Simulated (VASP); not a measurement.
A run of VASP 6.6.1 is set up as follows.

Contents of INCAR:

```
SYSTEM = MgReP3
ALGO = Normal
EDIFF = 1E-6
ENCUT = 600
GGA = PE
GGA_COMPAT = .FALSE.
ISIF = 2
ISMEAR = 0
LASPH = .TRUE.
LCHARG = .FALSE.
LREAL = .FALSE.
LWAVE = .FALSE.
NBANDS = 28
NELM = 120
PREC = Accurate
SIGMA = 0.2
```

The input KPOINTS:

```
k-points
0
G
  4 4 4
  0 0 0
```

The input POSCAR:

```
MgReP3
1.0
    3.3083559958     -3.5185342533     -0.7350714631
    3.3083559958      3.5185342533     -0.7350714631
   -2.8770312766      0.0000000000      4.1059146847
Mg Re P
1 1 3
Direct
    0.5000000000      0.5000000000      0.0000000000
    0.0000000000      0.0000000000      0.0000000000
    0.6684432532      0.3315567468      0.5000000000
    0.3315567468      0.6684432532      0.5000000000
    0.0000000000      0.0000000000      0.5000000000
```

Potentials or basis: VASP PAW PBE potentials, release 64 (Mg_sv, Re_sv_GW, P).

Command:

```sh
$ cat potpaw_PBE.64/Mg_sv/POTCAR potpaw_PBE.64/Re_sv_GW/POTCAR potpaw_PBE.64/P/POTCAR > POTCAR
$ mpirun -np 1 vasp_std > vasp.out
```

Problem. Estimate the band gap on the k mesh.

Solution. Zero (bands 20 and 21 overlap by 0.69 eV).

Problem. Estimate the largest force.

Solution. 0.021 eV/Å.

Stress tensor (GPa, compression positive):
```
 0.11  0.00 -0.11
 0.00 -0.19  0.00
-0.11  0.00  0.02
```

Caveat: the k points lie up to 0.41 Å⁻¹ apart, too coarse for converged energies and pressures of a metal; the cutoff is under 1.25 times the usual one of these potentials, so pressure, stress and relaxed cells hold a basis-set (Pulay) error; spin-orbit coupling is left out, which moves the levels of the heavy elements.

Checking the settings:

There is a fault in the input of the VASP run above. ENCUT = 600 eV leaves little margin over the default cutoff (ENMAX) of the Mg_sv potential. An incomplete basis shows most in the stress, where it acts as a false pressure (Pulay stress), and so also in a relaxed cell. The usual choice for stresses is about 1.3 times the largest ENMAX.

So the calculation was run again with this line in the INCAR, all else as before:

```
ENCUT = 650
```

|  | first run | second run |
| --- | --- | --- |
| pressure (GPa) | -0.02 | -0.01 |
| largest force on an atom (eV/Å) | 0.021 | 0.021 |

Here the changes are small in absolute terms, which could only be known by checking.

Both runs used VASP 6.6.1, the later one in a build with local bug fixes that don't change this comparison. The second took 52 s on one core of an Intel Xeon 6975P-C, on a shared host.
